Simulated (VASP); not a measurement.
# ZnSe (Stilleite): how numerical settings change the zone-centre modes, part 2 of 2

How far do the zone-centre frequencies of ZnSe (Stilleite) depend on the numerical settings? The starting structure is a measured crystal structure from the Crystallography Open Database.

VASP 6.6.1.

Results so far: reference T2 218.3 cm⁻¹.

## 3. Modes with a 5×5×5 mesh

Level of this step: LDA; plane waves and PAW (Se, Zn) (VASP).

Against step 2 the input has a 5×5×5 mesh.

File INCAR:

```
SYSTEM = ZnSe
PREC = Accurate
ENCUT = 450
EDIFF = 1E-08
NELM = 100
ISMEAR = 0
SIGMA = 0.03
LREAL = .FALSE.
ALGO = Normal
GGA = CA
NBANDS = 15
LORBIT = 11
LWAVE = .FALSE.
LCHARG = .FALSE.
KPAR = 8
IBRION = 8
LEPSILON = .TRUE.
LPEAD = .TRUE.
ISIF = 2
```

File POSCAR:

```
ZnSe
1.0
    0.0000000000      2.7871508801      2.7871508801
    2.7871508801      0.0000000000      2.7871508801
    2.7871508801      2.7871508801      0.0000000000
Se Zn
1 1
Direct
    0.7500000000      0.7500000000      0.7500000000
    0.0000000000      0.0000000000      0.0000000000
```

File KPOINTS:

```
Automatic mesh
0
Gamma
5 5 5
0 0 0
```

The projector-augmented-wave data sets are Se and Zn (LDA family, release 64).

On the command line:

```sh
$ mpirun -np 8 vasp_std
```

Output:

```text
[banner, memory and clock lines left out]
running    8 mpi-ranks, on    1 nodes
[...]
[... a notice as in an earlier step ...]

 LDA part: xc-table for (Slater(with rela. corr.)+CA(PZ))
 , standard interpolation
 POSCAR, INCAR and KPOINTS ok, starting setup
[...]
entering main loop
       N       E                     dE             d eps       ncg     rms          rms(c)
DAV:   1     0.822476438706E+02    0.82248E+02   -0.82259E+03   300   0.124E+03
DAV:   2    -0.241477295539E+01   -0.84662E+02   -0.79951E+02   321   0.244E+02
DAV:   3    -0.762478151877E+01   -0.52100E+01   -0.51915E+01   349   0.625E+01
DAV:   4    -0.766740234595E+01   -0.42621E-01   -0.42614E-01   342   0.597E+00
[...]
DAV:  12    -0.734955636315E+01   -0.17254E-07   -0.25530E-06   342   0.115E-02    0.130E-03
DAV:  13    -0.734955638438E+01   -0.21230E-07   -0.96688E-08   370   0.296E-03    0.538E-04
DAV:  14    -0.734955638459E+01   -0.20623E-09   -0.11989E-09   185   0.487E-04
   1 F= -.73495564E+01 E0= -.73495564E+01  d E =-.951134E-12
[...]
force on displaced ion       1 direction 1 :  -6.286   0.000   0.000
 Born effective charge ion    1 direction 1 :  -1.966   0.000   0.000
 Linear response progress:
  Degree of freedom:   2/  2
       N       E                     dE             d eps       ncg     rms          rms(c)
RMM:   1    -0.212870132019E+00   -0.21287E+00   -0.81885E-03  1136   0.206E+00
RMM:   2    -0.211082155864E+00    0.17880E-02   -0.24566E-03  1284   0.376E-01    0.898E-02
RMM:   3    -0.210847095106E+00    0.23506E-03   -0.39227E-05  1442   0.475E-02    0.538E-02
RMM:   4    -0.210554303118E+00    0.29279E-03   -0.24837E-05  1503   0.283E-02    0.274E-03
RMM:   5    -0.210570328561E+00   -0.16025E-04   -0.69330E-07  1532   0.529E-03    0.742E-04
RMM:   6    -0.210569307196E+00    0.10214E-05    0.81422E-08  1543   0.119E-03    0.323E-04
RMM:   7    -0.210568881956E+00    0.42524E-06    0.26466E-07  1460   0.398E-04    0.936E-05
RMM:   8    -0.210568566646E+00    0.31531E-06    0.14090E-08  1440   0.240E-04    0.121E-05
RMM:   9    -0.210568575232E+00   -0.85861E-08    0.37550E-08  1545   0.159E-04    0.791E-06
 first order change of Fermi-energy  -0.73204E-04
 force on displaced ion       2 direction 1 :  -6.242  -0.000  -0.000
 Born effective charge ion    2 direction 1 :   1.965   0.000   0.000
 Born effective charges drift removed
 Linear response finished
```

Wall time 30 s (8 MPI ranks of AMD EPYC 7R43, shared host); peak memory 1.5 GiB.

OUTCAR, selected parts (step 3):

```text
  Total        0.0345023      0.0345023      0.0345023     -0.0000000      0.0000000     -0.0000000
  in kB        1.2765787      1.2765787      1.2765787     -0.0000000      0.0000000     -0.0000000
  external PRESSURE =       1.2765787 kB  Pullay stress =       0.0000000 kB

 POSITION                                       TOTAL-FORCE (eV/Angst)
 -----------------------------------------------------------------------------------
      4.18073      4.18073      4.18073        -0.000000     -0.000000     -0.000000
      0.00000      0.00000      0.00000         0.000000      0.000000      0.000000
 -----------------------------------------------------------------------------------
    total drift:                               -0.000001     -0.000001     -0.000001

 MACROSCOPIC STATIC DIELECTRIC TENSOR (including local field effects in DFT)
 ------------------------------------------------------
           7.085057    -0.000000    -0.000000
           0.000000     7.085057    -0.000000
           0.000000    -0.000000     7.085057
 ------------------------------------------------------

 MACROSCOPIC STATIC DIELECTRIC TENSOR IONIC CONTRIBUTION
 ------------------------------------------------------
           2.578766     0.000000    -0.000000
           0.000000     2.578766     0.000000
          -0.000000     0.000000     2.578766
 ------------------------------------------------------

[... 1 part as in an earlier step ...]

[... 1 further part left out ...]
```

With a 5×5×5 mesh the mode is T2 218.2 cm⁻¹, -0.1 cm⁻¹ from the reference.

## 4. Modes with a cutoff of 280 eV

Against step 2 the input has ENCUT = 280.

INCAR, as its differences from that of step 3:

```diff
@@ -2,3 +2,3 @@
 PREC = Accurate
-ENCUT = 450
+ENCUT = 280
 EDIFF = 1E-08
```

POSCAR is that of step 3.

File KPOINTS:

```
Automatic mesh
0
Gamma
10 10 10
0 0 0
```

On the command line:

```sh
$ mpirun -np 8 vasp_std
```

Output:

```text
[... set-up lines as in an earlier step ...]
 entering main loop
       N       E                     dE             d eps       ncg     rms          rms(c)
DAV:   1     0.639789634110E+02    0.63979E+02   -0.62847E+03  1418   0.883E+02
DAV:   2    -0.441239279328E+01   -0.68391E+02   -0.65532E+02  1648   0.195E+02
DAV:   3    -0.765961167965E+01   -0.32472E+01   -0.32390E+01  1704   0.460E+01
DAV:   4    -0.767888832252E+01   -0.19277E-01   -0.19275E-01  1739   0.384E+00
[...]
DAV:  11    -0.736842402124E+01    0.65935E-05   -0.13091E-05  1957   0.452E-02    0.483E-03
DAV:  12    -0.736842401593E+01    0.53137E-08   -0.24896E-06  1760   0.103E-02    0.133E-03
DAV:  13    -0.736842402511E+01   -0.91777E-08   -0.72221E-08  1606   0.235E-03
   1 F= -.73684240E+01 E0= -.73684240E+01  d E =-.640463E-17
 Linear response reoptimize wavefunctions to high precision
DAV:   1    -0.736842402450E+01    0.60459E-09   -0.98093E-10  1454   0.378E-04
DAV:   2    -0.736842402452E+01   -0.20009E-10   -0.15021E-10   873   0.108E-04
 Linear response to external field (no local field effect), progress :
[...]
force on displaced ion       1 direction 1 :  -6.268  -0.000  -0.000
 Born effective charge ion    1 direction 1 :  -1.973   0.000   0.000
 Linear response progress:
  Degree of freedom:   2/  2
       N       E                     dE             d eps       ncg     rms          rms(c)
RMM:   1    -0.211954954036E+00   -0.21195E+00   -0.84690E-03  7164   0.200E+00
RMM:   2    -0.210227953448E+00    0.17270E-02   -0.24545E-03  8243   0.347E-01    0.895E-02
RMM:   3    -0.209979132880E+00    0.24882E-03   -0.36118E-05  9124   0.393E-02    0.535E-02
RMM:   4    -0.209681140137E+00    0.29799E-03   -0.17966E-05  9448   0.268E-02    0.276E-03
RMM:   5    -0.209699937593E+00   -0.18797E-04   -0.14549E-06  9791   0.515E-03    0.586E-04
RMM:   6    -0.209696826335E+00    0.31113E-05    0.73995E-08  9915   0.939E-04    0.311E-04
RMM:   7    -0.209696494277E+00    0.33206E-06   -0.42716E-08  9814   0.349E-04    0.268E-05
RMM:   8    -0.209696315267E+00    0.17901E-06   -0.43529E-09  9836   0.172E-04    0.104E-05
RMM:   9    -0.209696311385E+00    0.38817E-08   -0.32236E-08 10060   0.131E-04    0.299E-06
 first order change of Fermi-energy  -0.45516E-04
 force on displaced ion       2 direction 1 :  -6.429   0.000   0.000
 Born effective charge ion    2 direction 1 :   1.972   0.000   0.000
 Born effective charges drift removed
 Linear response finished
```

Run time: 65 s. Hardware: 8 MPI ranks; peak memory 1.9 GiB; 8.5 min of CPU time.

OUTCAR, selected parts (step 4):

```text
  Total       -0.1038006     -0.1038006     -0.1038006      0.0000000      0.0000000      0.0000000
  in kB       -3.8405992     -3.8405992     -3.8405992      0.0000000      0.0000000      0.0000000
  external PRESSURE =      -3.8405992 kB  Pullay stress =       0.0000000 kB

 POSITION                                       TOTAL-FORCE (eV/Angst)
 -----------------------------------------------------------------------------------
      4.18073      4.18073      4.18073         0.000000     -0.000000     -0.000000
      0.00000      0.00000      0.00000        -0.000000      0.000000      0.000000
 -----------------------------------------------------------------------------------
    total drift:                                0.000003      0.000003      0.000004

 MACROSCOPIC STATIC DIELECTRIC TENSOR (including local field effects in DFT)
 ------------------------------------------------------
           7.389649     0.000000    -0.000000
           0.000000     7.389649     0.000000
           0.000000     0.000000     7.389649
 ------------------------------------------------------

 MACROSCOPIC STATIC DIELECTRIC TENSOR IONIC CONTRIBUTION
 ------------------------------------------------------
           2.562623     0.000000    -0.000000
           0.000000     2.562623    -0.000000
          -0.000000    -0.000000     2.562623
 ------------------------------------------------------

[... 1 part as in an earlier step ...]

[... 1 further part left out ...]
```

With a cutoff of 280 eV the mode is T2 219.8 cm⁻¹, +1.5 cm⁻¹ from the reference.

## 5. Modes with a 12×12×12 mesh

Against step 2 the input has a 12×12×12 mesh.

INCAR, as its differences from that of step 4:

```diff
@@ -2,3 +2,3 @@
 PREC = Accurate
-ENCUT = 280
+ENCUT = 450
 EDIFF = 1E-08
```

POSCAR is that of step 4.

File KPOINTS:

```
Automatic mesh
0
Gamma
12 12 12
0 0 0
```

On the command line:

```sh
$ mpirun -np 8 vasp_std
```

Output:

```text
[... set-up lines as in an earlier step ...]
 entering main loop
       N       E                     dE             d eps       ncg     rms          rms(c)
DAV:   1     0.811208652448E+02    0.81121E+02   -0.82567E+03  2160   0.127E+03
DAV:   2    -0.267096481997E+01   -0.83792E+02   -0.79213E+02  2398   0.246E+02
DAV:   3    -0.764329038411E+01   -0.49723E+01   -0.49531E+01  2643   0.609E+01
DAV:   4    -0.768361654543E+01   -0.40326E-01   -0.40321E-01  2517   0.592E+00
[...]
DAV:  12    -0.737253515210E+01   -0.43209E-07   -0.25059E-06  2671   0.117E-02    0.119E-03
DAV:  13    -0.737253517520E+01   -0.23100E-07   -0.87252E-08  2594   0.256E-03    0.482E-04
DAV:  14    -0.737253517605E+01   -0.84947E-09   -0.76403E-10  1577   0.488E-04
   1 F= -.73725352E+01 E0= -.73725352E+01  d E =-.168254E-18
 Linear response reoptimize wavefunctions to high precision
DAV:   1    -0.737253517519E+01    0.85947E-09   -0.13468E-09  1955   0.712E-04
DAV:   2    -0.737253517522E+01   -0.33651E-10   -0.40989E-10  1346   0.147E-04
 Linear response to external field (no local field effect), progress :
[...]
RMM:  12    -0.823483589481E-01    0.15573E-08    0.17591E-09  8606   0.153E-05    0.220E-07
 first order change of Fermi-energy   0.24767E-03
 force on displaced ion       1 direction 1 :  -6.292   0.000   0.000
 Born effective charge ion    1 direction 1 :  -1.972   0.000   0.000
 Linear response progress:
  Degree of freedom:   2/  2
       N       E                     dE             d eps       ncg     rms          rms(c)
RMM:   1    -0.212869781083E+00   -0.21287E+00   -0.87960E-03 11752   0.206E+00
RMM:   2    -0.211071910932E+00    0.17979E-02   -0.24959E-03 13387   0.383E-01    0.893E-02
RMM:   3    -0.210834910363E+00    0.23700E-03   -0.41425E-05 15151   0.477E-02    0.536E-02
RMM:   4    -0.210544388532E+00    0.29052E-03   -0.17235E-05 15609   0.284E-02    0.275E-03
[...]
RMM:  12    -0.210559888717E+00    0.15423E-07   -0.97711E-09 10508   0.350E-05    0.257E-07
RMM:  13    -0.210559875006E+00    0.13711E-07   -0.11032E-08  8729   0.343E-05    0.119E-07
RMM:  14    -0.210559862018E+00    0.12988E-07   -0.10263E-08  7680   0.341E-05    0.142E-08
 first order change of Fermi-energy  -0.36474E-04
 force on displaced ion       2 direction 1 :  -6.248  -0.000  -0.000
 Born effective charge ion    2 direction 1 :   1.971   0.000   0.000
 Born effective charges drift removed
 Linear response finished
```

Wall time 3 min (8 MPI ranks); peak memory 4.4 GiB.

OUTCAR, selected parts (step 5):

```text
  Total        0.0053851      0.0053851      0.0053851     -0.0000000      0.0000000      0.0000000
  in kB        0.1992482      0.1992482      0.1992482     -0.0000000      0.0000000      0.0000000
  external PRESSURE =       0.1992482 kB  Pullay stress =       0.0000000 kB

 POSITION                                       TOTAL-FORCE (eV/Angst)
 -----------------------------------------------------------------------------------
      4.18073      4.18073      4.18073        -0.000000     -0.000000      0.000000
      0.00000      0.00000      0.00000         0.000000      0.000000     -0.000000
 -----------------------------------------------------------------------------------
    total drift:                               -0.000001     -0.000001     -0.000001

 MACROSCOPIC STATIC DIELECTRIC TENSOR (including local field effects in DFT)
 ------------------------------------------------------
           7.405481    -0.000000     0.000000
           0.000000     7.405481     0.000000
          -0.000000    -0.000000     7.405481
 ------------------------------------------------------

 MACROSCOPIC STATIC DIELECTRIC TENSOR IONIC CONTRIBUTION
 ------------------------------------------------------
           2.593299    -0.000000    -0.000000
          -0.000000     2.593299     0.000000
          -0.000000     0.000000     2.593299
 ------------------------------------------------------

[... 1 part as in an earlier step ...]

[... 1 further part left out ...]
```

With a 12×12×12 mesh the mode is T2 218.3 cm⁻¹, as with the reference.

## 6. Modes with finite displacements

Against step 2 the input has IBRION = 6, NFREE = 2, POTIM = 0.015, no LEPSILON and no LPEAD (also changed: NSW).

INCAR, as its differences from that of step 5:

```diff
@@ -15,5 +15,6 @@
 KPAR = 8
-IBRION = 8
-LEPSILON = .TRUE.
-LPEAD = .TRUE.
+IBRION = 6
+NFREE = 2
+POTIM = 0.015
+NSW = 1
 ISIF = 2
```

POSCAR is that of step 5.

File KPOINTS:

```
Automatic mesh
0
Gamma
10 10 10
0 0 0
```

On the command line:

```sh
$ mpirun -np 8 vasp_std
```

Output:

```text
[... set-up lines as in an earlier step ...]
 entering main loop
       N       E                     dE             d eps       ncg     rms          rms(c)
[... 14 cycles as in an earlier step ...]
   1 F= -.73723932E+01 E0= -.73723932E+01  d E =-.286566E-17
[...]
2 F= -.73716848E+01 E0= -.73716848E+01  d E =-.421913E-15
[...]
3 F= -.73716849E+01 E0= -.73716849E+01  d E =-.420185E-15
[...]
4 F= -.73716915E+01 E0= -.73716915E+01  d E =-.420879E-15
[...]
5 F= -.73716915E+01 E0= -.73716915E+01  d E =-.420891E-15
 Finite differences progress:
  Degree of freedom:   2/  2
  Displacement:        2/  2
  Total:               4/  4
```

Wall time 54 s (8 MPI ranks); peak memory 2 GiB.

Parts of OUTCAR (step 6):

```text
  Total        0.0048585      0.0062950      0.0062950      0.0000000      0.0956496      0.0000000
  in kB        0.1797647      0.2329120      0.2329120      0.0000000      3.5390159      0.0000000
  external PRESSURE =       0.2151963 kB  Pullay stress =       0.0000000 kB

 POSITION                                       TOTAL-FORCE (eV/Angst)
 -----------------------------------------------------------------------------------
      4.18073      4.18073      4.18073        -0.094176     -0.000000     -0.000000
     -0.01500      0.00000      0.00000         0.094176      0.000000      0.000000
 -----------------------------------------------------------------------------------
    total drift:                               -0.000277      0.000000      0.000000

  FREE ENERGIE OF THE ION-ELECTRON SYSTEM (eV)
  ---------------------------------------------------
  free  energy   TOTEN  =        -7.3716915065 eV

  energy  without entropy=       -7.3716915065  energy(sigma->0) =       -7.37169151

[... 2 parts as in an earlier step ...]

[... 1 further part left out ...]
[key lines of the parts left out:]
E-fermi :   2.1230
```

The last energy, forces and stress in OUTCAR belong to the last displaced cell, not to that of POSCAR.

With finite displacements the mode is T2 218.6 cm⁻¹, +0.3 cm⁻¹ from the reference.

## 7. Comparison

```tsv
run	T2	method	core minutes
reference	218.3	perturbation theory	16.9
a 5×5×5 mesh	218.2	perturbation theory	4.0
a cutoff of 280 eV	219.8	perturbation theory	8.67
a 12×12×12 mesh	218.3	perturbation theory	24.0
finite displacements	218.6	finite displacements	7.2
```

Modes are in cm⁻¹, degenerate ones as one, matched between runs by symmetry and order. A number in brackets counts the listed modes of one symmetry from the lowest. The symmetry labels come from an automatic analysis and can be wrong where levels nearly coincide. Core minutes are wall time times ranks of the run shown, on a shared host.

## 8. Summary of results

```yaml
t2_reference: 218.3 cm⁻¹
t2_a_5x5x5_mesh: 218.2 cm⁻¹
t2_a_cutoff_of_280_ev: 219.8 cm⁻¹
t2_a_12x12x12_mesh: 218.3 cm⁻¹
t2_finite_displacements: 218.6 cm⁻¹
```

The largest change comes with a cutoff of 280 eV: +1.5 cm⁻¹ in T2. On finer settings the modes change by less than 0.1 cm⁻¹ with a 12×12×12 mesh. Other changes move the modes by more: +1.5 cm⁻¹ in T2 with a cutoff of 280 eV and +0.3 cm⁻¹ in T2 with finite displacements. The dielectric constants and Born charges in the logs aren't compared here; at a small gap they can be far off, and in a run without a gap they mean nothing. The frequencies are harmonic, and the splitting of polar modes by their long-range field is left out. Further runs on this material are not shown.

## Correction: too coarse a k mesh for the dielectric tensor

The dielectric tensor of the phonon run in step 3 comes from a 5×5×5 mesh. It converges far more slowly with the k mesh than the energy does, because the transitions with the least energy weigh most and often lie in a small part of the zone. VASP doesn't warn of that, so only denser meshes can show it.

The rerun has a denser mesh (without the modes, to save time). Changes to INCAR:

```diff
-IBRION = 8
```

KPOINTS:

```
Automatic mesh
0
Gamma
10 10 10
0 0 0
```

VASP rounds the bands to 16 for these ranks. Before and after:

| run | k mesh | ε∞ xx | Born charge xx of the first Se (e) | Born charge xx of the first Zn (e) | wall time |
| --- | --- | --- | --- | --- | --- |
| first run | 5×5×5 | 7.085 | -1.966 | 1.966 | 30 s |
| the same again | 5×5×5 | 7.085 | -1.966 | 1.966 | 21 s |
| test | 8×8×8 | 7.328 | -1.972 | 1.972 | 27 s |
| rerun | 10×10×10 | 7.382 | -1.973 | 1.973 | 39 s |

The last two rows agree within 0.054 in ε∞ and 0.001 e, so these results are converged in this setting to about that. The first run was on 8 MPI ranks of AMD EPYC 7R43 (Zen 3), shared host. The new runs used another build of VASP 6.6.1, on 16 MPI ranks of AMD EPYC (Zen 3) in a virtual machine, shared host.

The same test was made on these other runs of the study:

| run | quantity | first | rerun | wall time, on various hosts |
| --- | --- | --- | --- | --- |
| LDA phonon run, 10×10×10 mesh (step 4), rerun on 20×20×20 | ε∞ xx | 7.390 | 7.436 | 65 s (8 ranks) → 2.9 min (8 ranks) |
|  | Born charge xx of the first Se (e) | -1.973 | -1.973 |  |
| LDA phonon run, 12×12×12 mesh (step 5), rerun on 24×24×24 | ε∞ xx | 7.405 | 7.429 | 3 min (8 ranks) → 5.6 min (16 ranks) |
|  | Born charge xx of the first Se (e) | -1.973 | -1.972 |  |

ε∞ xx goes from 7.085 to 7.382 (+4.2 %). These values supersede the first ones. Other numbers and conclusions that rest on the first run may be off too.

[Lines on the potential files, build, host, timing and source positions are cut from VASP's logs without a mark.]

[Logs are printed without paths, hosts, clocks, repeated set-up lines and the standing remarks that a program may print on its own settings, such as how far it seeks lower states.]

[Hosts, paths, dates, database ids (printed as entryN), source tags and the programs' standing remarks are cut or masked in the printed files.]
